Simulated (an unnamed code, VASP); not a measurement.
# TiO2 (Rutile): VASP beside the unnamed code, part 2 of 2

One calculation is typed for both programs; each brings its own data sets. How far apart do they land? The cell is taken from a series of runs on this material, whose earlier steps may have relaxed, scaled, displaced or heated it; both programs get it as it stands.

VASP 6.6.1 and the unnamed code.

So far: Set-up; the unnamed code: G0W0 gap, PBE.

## (3) VASP: G0W0 gap, PBE

Level of this step: G0W0 on PBE, no spin polarisation; plane waves and PAW (Ti_sv_GW, O_GW) (VASP).

The same cell, functional and mesh now go to VASP, with its own data sets.

Lines of VASP's logs that name or quote its potential files are left out.

The run reads the wave functions of an earlier VASP run, which isn't shown here.

Input file INCAR:

```
SYSTEM = TiO2
PREC = Accurate
ENCUT = 440
ISMEAR = 0
SIGMA = 0.01
LREAL = .FALSE.
GGA = PE
NBANDS = 264
LASPH = .TRUE.
ALGO = EVGW0
NELMGW = 1
ENCUTGW = 140
NOMEGA = 64
PRECFOCK = Fast
NBANDSGW = 32
LWAVE = .FALSE.
LCHARG = .FALSE.
```

Input file POSCAR:

```
TiO2
1.0
    4.6840440000      0.0000000000      0.0000000000
    0.0000000000      4.6840440000      0.0000000000
    0.0000000000      0.0000000000      3.0165480000
Ti O
2 4
Direct
    0.0000000000      0.0000000000      0.0000000000
    0.5000000000      0.5000000000      0.5000000000
    0.3066210242      0.3066210242      0.0000000000
    0.1933789758      0.8066210242      0.5000000000
    0.6933789758      0.6933789758      0.0000000000
    0.8066210242      0.1933789758      0.5000000000
```

Input file KPOINTS:

```
Automatic mesh
0
Gamma
4 4 6
0 0 0
```

Potentials, in the order of the species: Ti_sv_GW and O_GW (PBE family, release 64).

The run is started by

```
> mpirun -np 8 vasp_std
```

Numbers of over 12 decimals in the logs are rounded to 6 here.

What it wrote:

```text
[banner, memory and clock lines left out]
running    8 mpi-ranks, on    1 nodes
 distrk:  each k-point on    8 cores,    1 groups
 distr:  one band on    1 cores,    8 groups

 POSCAR found type information on POSCAR TiO
 POSCAR found :  2 types and       6 ions
|                                                                             |
|           W    W    AA    RRRRR   N    N  II  N    N   GGGG   !!!           |
|           W    W   A  A   R    R  NN   N  II  NN   N  G    G  !!!           |
|           W    W  A    A  R    R  N N  N  II  N N  N  G       !!!           |
|           W WW W  AAAAAA  RRRRR   N  N N  II  N  N N  G  GGG   !            |
|           WW  WW  A    A  R   R   N   NN  II  N   NN  G    G                |
|           W    W  A    A  R    R  N    N  II  N    N   GGGG   !!!           |
|                                                                             |
|     For optimal performance we recommend to set                             |
|       NCORE = 2 up to number-of-cores-per-socket                            |
|     NCORE specifies how many cores store one orbital (NPAR=cpu/NCORE).      |
|     This setting can greatly improve the performance of VASP for DFT.       |
|     The default, NCORE=1 might be grossly inefficient on modern             |
|     multi-core architectures or massively parallel machines. Do your [...]  |
|     Unfortunately you need to use the default for GW and RPA                |
|     calculations (for HF NCORE is supported but not extensively tested      |
|     yet).                                                                   |
|                                                                             |

|                                                                             |
|           W    W    AA    RRRRR   N    N  II  N    N   GGGG   !!!           |
|           W    W   A  A   R    R  NN   N  II  NN   N  G    G  !!!           |
|           W    W  A    A  R    R  N N  N  II  N N  N  G       !!!           |
|           W WW W  AAAAAA  RRRRR   N  N N  II  N  N N  G  GGG   !            |
|           WW  WW  A    A  R   R   N   NN  II  N   NN  G    G                |
|           W    W  A    A  R    R  N    N  II  N    N   GGGG   !!!           |
|                                                                             |
|     The default for ENCUTGWSOFT is different in this version of VASP.       |
|     please manually set ENCUTGWSOFT =140 in the INCAR file.                 |
|                                                                             |

 LDA part: xc-table for (Slater+PW92), standard interpolation
 found WAVECAR, reading the header
 POSCAR, INCAR and KPOINTS ok, starting setup
 FFT: planning ... GRIDC
 FFT: planning ... GRID_SOFT
 FFT: planning ... GRID
 reading WAVECAR
 the WAVECAR file was read successfully
 initial charge from wavefunction

 The Fermi energy was updated, please check that it is located mid-gap
 values below the HOMO (VB) or above the LUMO (CB) will cause erroneous energies
 E-fermi :   5.1078

 calculate exact exchange contribution
 the WAVEDER file was read successfully
energies w=
    0.000    0.000    0.774    0.000    1.545    0.000    2.313    0.000
    3.076    0.000    3.833    0.000    4.582    0.000    5.322    0.000
    6.052    0.000    6.772    0.000    7.483    0.000    8.183    0.000
    8.874    0.000    9.555    0.000   10.229    0.000   10.894    0.000
   11.552    0.000   12.204    0.000   12.852    0.000   13.496    0.000
   14.138    0.000   14.780    0.000   15.422    0.000   16.066    0.000
   16.714    0.000   17.368    0.000   18.029    0.000   18.700    0.000
   19.382    0.000   20.078    0.000   20.791    0.000   21.522    0.000
   22.276    0.000   23.056    0.000   23.864    0.000   24.706    0.000
   25.586    0.000   26.511    0.000   27.485    0.000   28.516    0.000
   29.611    0.000   30.783    0.000   32.040    0.000   33.399    0.000
   34.872    0.000   36.482    0.000   38.252    0.000   40.210    0.000
   42.395    0.000   44.850    0.000   47.635    0.000   50.826    0.000
   54.523    0.000   58.860    0.000   64.024    0.000   70.276    0.000
   78.003    0.000   87.791    0.000  100.583    0.000  117.991    0.000
  143.025    0.000  182.026    0.000  251.023    0.000  405.738    0.000
 responsefunction array rank=     272
 LDA part: xc-table for (Slater+PW92), standard interpolation

 allocating   8 responsefunctions rank=   272
 shmem allocating  64 responsefunctions rank=   272
 response function shared by NCSHMEM nodes    1
 Doing            8  frequencies on each core in blocks of           64
NQ=   1    0.0000    0.0000    0.0000,
|.........|.........|.........|.........|.........|.........|.........|.........
 performed       1511000 updates of chi_q(r,r)
 total number of BLAS operations        849.12 Gflops
NQ=   2    0.2500    0.0000    0.0000,
|.........|.........|.........|.........|.........|.........|.........|.........
 performed       3833000 updates of chi_q(r,r)
 total number of BLAS operations       1982.63 Gflops
NQ=   3    0.5000    0.0000    0.0000,
|.........|.........|.........|.........|.........|.........|.........|.........
 performed       5614000 updates of chi_q(r,r)
 total number of BLAS operations       2817.41 Gflops
NQ=   4    0.2500    0.2500    0.0000,
|.........|.........|.........|.........|.........|.........|.........|.........
 performed       7564000 updates of chi_q(r,r)
 total number of BLAS operations       3731.34 Gflops
NQ=   5    0.5000    0.2500    0.0000,
|.........|.........|.........|.........|.........|.........|.........|.........
 performed       9886000 updates of chi_q(r,r)
 total number of BLAS operations       4819.43 Gflops
NQ=   6    0.5000    0.5000    0.0000,
|.........|.........|.........|.........|.........|.........|.........|.........
 performed      11397000 updates of chi_q(r,r)
 total number of BLAS operations       5447.99 Gflops
NQ=   7    0.0000    0.0000    0.1667,
|.........|.........|.........|.........|.........|.........|.........|.........
 performed      13246000 updates of chi_q(r,r)
 total number of BLAS operations       6432.79 Gflops
NQ=   8    0.2500    0.0000    0.1667,
|.........|.........|.........|.........|.........|.........|.........|.........
 performed      15973000 updates of chi_q(r,r)
 total number of BLAS operations       7829.69 Gflops
NQ=   9    0.5000    0.0000    0.1667,
|.........|.........|.........|.........|.........|.........|.........|.........
 performed      18295000 updates of chi_q(r,r)
 total number of BLAS operations       8954.04 Gflops
NQ=  10    0.2500    0.2500    0.1667,
|.........|.........|.........|.........|.........|.........|.........|.........
 performed      20752000 updates of chi_q(r,r)
 total number of BLAS operations      10163.26 Gflops
NQ=  11    0.5000    0.2500    0.1667,
|.........|.........|.........|.........|.........|.........|.........|.........
 performed      23479000 updates of chi_q(r,r)
 total number of BLAS operations      11505.49 Gflops
NQ=  12    0.5000    0.5000    0.1667,
|.........|.........|.........|.........|.........|.........|.........|.........
 performed      25328000 updates of chi_q(r,r)
 total number of BLAS operations      12357.67 Gflops
NQ=  13    0.0000    0.0000    0.3333,
|.........|.........|.........|.........|.........|.........|.........|.........
 performed      27177000 updates of chi_q(r,r)
 total number of BLAS operations      13312.17 Gflops
NQ=  14    0.2500    0.0000    0.3333,
|.........|.........|.........|.........|.........|.........|.........|.........
 performed      29904000 updates of chi_q(r,r)
 total number of BLAS operations      14698.05 Gflops
NQ=  15    0.5000    0.0000    0.3333,
|.........|.........|.........|.........|.........|.........|.........|.........
 performed      32226000 updates of chi_q(r,r)
 total number of BLAS operations      15859.26 Gflops
NQ=  16    0.2500    0.2500    0.3333,
|.........|.........|.........|.........|.........|.........|.........|.........
 performed      34683000 updates of chi_q(r,r)
 total number of BLAS operations      17127.70 Gflops
NQ=  17    0.5000    0.2500    0.3333,
|.........|.........|.........|.........|.........|.........|.........|.........
 performed      37410000 updates of chi_q(r,r)
 total number of BLAS operations      18405.77 Gflops
NQ=  18    0.5000    0.5000    0.3333,
|.........|.........|.........|.........|.........|.........|.........|.........
 performed      39259000 updates of chi_q(r,r)
 total number of BLAS operations      19345.29 Gflops
NQ=  19    0.0000    0.0000    0.5000,
|.........|.........|.........|.........|.........|.........|.........|.........
 performed      40770000 updates of chi_q(r,r)
 total number of BLAS operations      20125.38 Gflops
NQ=  20    0.2500    0.0000    0.5000,
|.........|.........|.........|.........|.........|.........|.........|.........
 performed      43092000 updates of chi_q(r,r)
 total number of BLAS operations      21343.01 Gflops
NQ=  21    0.5000    0.0000    0.5000,
|.........|.........|.........|.........|.........|.........|.........|.........
 performed      44873000 updates of chi_q(r,r)
 total number of BLAS operations      22164.04 Gflops
NQ=  22    0.2500    0.2500    0.5000,
|.........|.........|.........|.........|.........|.........|.........|.........
 performed      46823000 updates of chi_q(r,r)
 total number of BLAS operations      23186.78 Gflops
NQ=  23    0.5000    0.2500    0.5000,
|.........|.........|.........|.........|.........|.........|.........|.........
 performed      49145000 updates of chi_q(r,r)
 total number of BLAS operations      24366.65 Gflops
NQ=  24    0.5000    0.5000    0.5000,
|.........|.........|.........|.........|.........|.........|.........|.........
 performed      50656000 updates of chi_q(r,r)
 total number of BLAS operations      25159.07 Gflops
 resolving degeneracies of screened two electron integrals

 calculate QP shifts <psi_nk| G(iteration)W_0 |psi_nk>: iteration 1
 entering main loop
```

From OUTCAR (step 3):

```text
ion  position               nearest neighbor table
   1  0.000  0.000  0.000-   4 1.98   6 1.98   4 1.98   6 1.98   5 2.03   3 2.03
   2  0.500  0.500  0.500-   3 1.98   5 1.98   3 1.98   5 1.98   4 2.03   6 2.03
   3  0.307  0.307  0.000-   2 1.98   2 1.98   1 2.03
   4  0.193  0.807  0.500-   1 1.98   1 1.98   2 2.03
   5  0.693  0.693  0.000-   2 1.98   2 1.98   1 2.03
   6  0.807  0.193  0.500-   1 1.98   1 1.98   2 2.03

  LATTYP: Found a simple tetragonal cell.
 ALAT       =     4.6840440000
 C/A-ratio  =     0.6440050520

 Subroutine GETGRP returns: Found 16 space group operations
 (whereof  8 operations were pure point group operations)

The static configuration has the point symmetry D_2h.
 The point group associated with its full space group is D_4h.

 Found     24 irreducible k-points:

   k-points           NKPTS =     24   k-points in BZ     NKDIM =     96   number of bands    NBANDS=    264

   dimension x,y,z NGX =    32 NGY =   32 NGZ =   24
   dimension x,y,z NGXF=    64 NGYF=   64 NGZF=   48

   ENCUT  =  440.0 eV  32.34 Ry    5.69 a.u.   8.01  8.01  5.16*2*pi/ulx,y,z

   NELECT =      48.0000    total number of electrons

  energy-cutoff  :      440.00
  volume of cell :       66.18
      direct lattice vectors                 reciprocal lattice vectors
     4.684044000  0.000000000  0.000000000     0.213490736  0.000000000  0.000000000
     0.000000000  4.684044000  0.000000000     0.000000000  0.213490736  0.000000000
     0.000000000  0.000000000  3.016548000     0.000000000  0.000000000  0.331504753

 k-points in reciprocal lattice and weights: Automatic mesh
   0.00000000  0.00000000  0.00000000       0.010
   0.25000000  0.00000000  0.00000000       0.042
   0.50000000  0.00000000  0.00000000       0.021
   0.25000000  0.25000000  0.00000000       0.042
   0.50000000  0.25000000  0.00000000       0.042
   0.50000000  0.50000000  0.00000000       0.010
   0.00000000  0.00000000  0.16666667       0.021
   0.25000000  0.00000000  0.16666667       0.083
   0.50000000  0.00000000  0.16666667       0.042
[...]
0.50000000  0.25000000  0.50000000       0.042
   0.50000000  0.50000000  0.50000000       0.010

 E-fermi :   5.1078

 QP shifts <psi_nk| G(iteration)W_0 |psi_nk>: iteration 1
 for sc-GW calculations column KS-energies equals QP-energies in previous step
 and V_xc(KS)=  KS-energies - (<T + V_ion + V_H > + <T+V_H+V_ion>^1  + <V_x>^1)
 k-point   1 :       0.0000    0.0000    0.0000
  band No.  KS-energies  QP-energies   sigma(KS)   V_xc(KS)     V^pw_x(r,r')   Z            occupation Imag(sigma)
    ...
     21       3.5120       3.2641     -20.7143     -20.3669     -25.1134       0.7136       2.0000       0.2804
     22       3.8008       3.6518     -20.4340     -20.2234     -24.7432       0.7074       2.0000       0.2824
     23       3.8008       3.6518     -20.4340     -20.2234     -24.7432       0.7074       2.0000       0.2824
     24       4.2060       4.0712     -20.2119     -20.0184     -24.6775       0.6961       2.0000       0.3026
     25       6.0096       7.3241     -17.7021     -19.5722     -11.1860       0.7029       0.0000      -0.3316
     26       6.3176       7.5522     -17.4649     -19.2206     -11.1539       0.7032       0.0000      -0.3330
     27       6.5055       7.7623     -18.0348     -19.8762     -11.3763       0.6826       0.0000      -0.3660
     28       6.5589       7.8702     -18.2483     -20.1595     -11.3541       0.6861       0.0000      -0.3700
    ...

 k-point   2 :       0.2500    0.0000    0.0000
  band No.  KS-energies  QP-energies   sigma(KS)   V_xc(KS)     V^pw_x(r,r')   Z            occupation Imag(sigma)
    ...
     21       2.8737       2.6720     -19.4230     -19.1350     -23.6091       0.7004       2.0000       0.3280
     22       3.1893       2.9508     -20.3569     -20.0217     -24.5778       0.7116       2.0000       0.2851
     23       3.4545       3.2966     -19.8785     -19.6524     -24.2147       0.6985       2.0000       0.3139
     24       3.9958       3.8270     -20.0055     -19.7630     -24.5590       0.6957       2.0000       0.3136
     25       6.2798       7.5564     -17.8957     -19.7284     -11.4859       0.6966       0.0000      -0.3424
     26       6.6053       7.8093     -17.7219     -19.4636     -11.3457       0.6913       0.0000      -0.3611
     27       6.7514       8.0478     -18.4587     -20.3557     -11.5569       0.6834       0.0000      -0.3853
     28       6.8106       8.0908     -18.5878     -20.4694     -11.7774       0.6804       0.0000      -0.3860
    ...

 k-point   3 :       0.5000    0.0000    0.0000
  band No.  KS-energies  QP-energies   sigma(KS)   V_xc(KS)     V^pw_x(r,r')   Z            occupation Imag(sigma)
    ...
     21       2.6559       2.3784     -19.9315     -19.5383     -24.2290       0.7056       2.0000       0.3127
     22       2.6559       2.3784     -19.9315     -19.5383     -24.2290       0.7056       2.0000       0.3127
     23       3.5211       3.3091     -19.5887     -19.2824     -24.2092       0.6922       2.0000       0.3386
     24       3.5211       3.3091     -19.5887     -19.2824     -24.2092       0.6922       2.0000       0.3386
     25       6.6265       7.8670     -17.9764     -19.7792     -11.4887       0.6882       0.0000      -0.3693
     26       6.6265       7.8670     -17.9764     -19.7792     -11.4887       0.6882       0.0000      -0.3693
     27       7.0021       8.2710     -18.7727     -20.6518     -11.8630       0.6752       0.0000      -0.4094
     28       7.0021       8.2710     -18.7727     -20.6518     -11.8630       0.6752       0.0000      -0.4094
    ...

 k-point   4 :       0.2500    0.2500    0.0000
  band No.  KS-energies  QP-energies   sigma(KS)   V_xc(KS)     V^pw_x(r,r')   Z            occupation Imag(sigma)
    ...
     21       2.6011       2.3074     -18.6976     -18.2713     -23.4157       0.6891       2.0000       0.4016
     22       3.1086       2.8370     -20.3591     -19.9767     -24.7424       0.7101       2.0000       0.2946
     23       3.1684       2.9975     -19.6777     -19.4340     -23.7910       0.7013       2.0000       0.3113
     24       3.8486       3.6789     -20.0825     -19.8395     -24.5777       0.6986       2.0000       0.3066
     25       6.0835       7.3814     -17.7235     -19.5765     -11.2947       0.7004       0.0000      -0.3294
     26       6.5672       7.8797     -18.2596     -20.1743     -11.3454       0.6855       0.0000      -0.3716
     27       6.6707       7.8971     -17.9231     -19.7055     -11.4482       0.6881       0.0000      -0.3719
     28       7.0062       8.2732     -18.7851     -20.6628     -11.8825       0.6748       0.0000      -0.4094
    ...

[... 4 further parts left out ...]
```

## (4) Side by side

Known differences besides the potentials themselves: fixed occupations in the unnamed code, narrow Gaussian smearing in VASP; the cutoff is 420 eV in the unnamed code and 440 eV in VASP; the unnamed code integrates over frequency by contour deformation, VASP on a grid of NOMEGA points; the unnamed code's G0W0 levels solve the quasiparticle equation, VASP's are linearised. Total energies have different zeros and are not compared.

Compared:

| quantity | unnamed code | VASP | difference |
| --- | --- | --- | --- |
| G0W0 gap on the mesh (eV) | 3.07 | 3.18 | -0.11 |
| Kohn-Sham gap under it (eV) | 1.81 | 1.80 | +0.01 |

## (5) Results

```
difference in G0W0 gap on the mesh (G0W0 gap, PBE) : -0.11 eV
```

In words: The difference in G0W0 gap on the mesh is -0.11 eV (G0W0 gap, PBE). Such differences can come from data sets, numerical settings and the points named under the comparisons, not from the functional's error against experiment.

## Going back to the frequency grid

One setting of VASP's run of step 3 needs a second look, although the log doesn't warn of it: the frequency grid. The input set NOMEGA = 64 and nothing else about the grid, which reaches 406 eV with a spacing of 0.67 eV near 10 eV. Unless CSHIFT is set, fewer frequencies also mean a wider broadening of the response, and a wide broadening shifts the quasiparticle levels.

The cure is more frequencies, with the end of the grid's dense part (OMEGAMAX) set by hand. CSHIFT is fixed as well, or the broadening would change with every grid. After a fresh ground state and empty bands, the GW step runs with these changes:

```diff
-NOMEGA = 64
+NOMEGA = 384
+MAXMEM = 1400
+OMEGAMAX = 30
+CSHIFT = 0.2
```

MAXMEM only caps each rank's memory. One finer run alone wouldn't show convergence, so it is part of a series:

| run | NOMEGA | OMEGAMAX (eV) | CSHIFT (eV) | spacing near 10 eV (eV) | gap (eV) |
| --- | --- | --- | --- | --- | --- |
| first run | 64 | default | default | 0.67 | 3.180 |
| the same again | 64 | default | default | 0.67 | 3.181 |
| test | 192 | 30 | 0.4 | 0.31 | 3.047 |
| test | 192 | 30 | 0.2 | 0.31 | 3.014 |
| rerun | 384 | 30 | 0.2 | 0.15 | 3.024 |

Doubling the grid from 192 to 384 points moves the gap by 10 meV. Halving the broadening from 0.4 to 0.2 eV moves it by 33 meV. That leaves about 0.04 eV of doubt from the frequency integration. The first run was on 8 MPI ranks of AMD EPYC 7R43 (Zen 3), shared host. The new runs used another build of VASP 6.6.1, on 12 MPI ranks of AMD EPYC (Zen 4) in a virtual machine, shared host.

The quasiparticle gap on this mesh is 3.02 eV, not 3.18 eV: the first grid put it 0.16 eV (5 %) too high. The GW correction to the starting gap is +1.22 eV in place of +1.38 eV. The smallest direct gap goes from 3.25 to 3.09 eV. Anything else that rests on VASP's first quasiparticle levels still carries the first grid's error. Convergence in the bands, the response cutoff and the k mesh is a separate matter, which this test doesn't settle.

Beside the unnamed code, whose run is unchanged:

| quantity (eV) | unnamed code | VASP, first | VASP, rerun | difference, first | difference, rerun |
| --- | --- | --- | --- | --- | --- |
| G0W0 gap | 3.07 | 3.18 | 3.02 | -0.11 | +0.04 |

The two programs' G0W0 gaps were 0.11 eV apart, and now are 0.04 eV apart. Most of the first difference came from VASP's frequency grid.

[Lines on the potential files, build, host, timing and source positions are cut from VASP's logs without a mark.]

[Logs are printed without paths, hosts, clocks, repeated set-up lines and the standing remarks that a program may print on its own settings, such as how far it seeks lower states.]

[Hosts, paths, dates, database ids (printed as entryN), source tags and the programs' standing remarks are cut or masked in the printed files.]
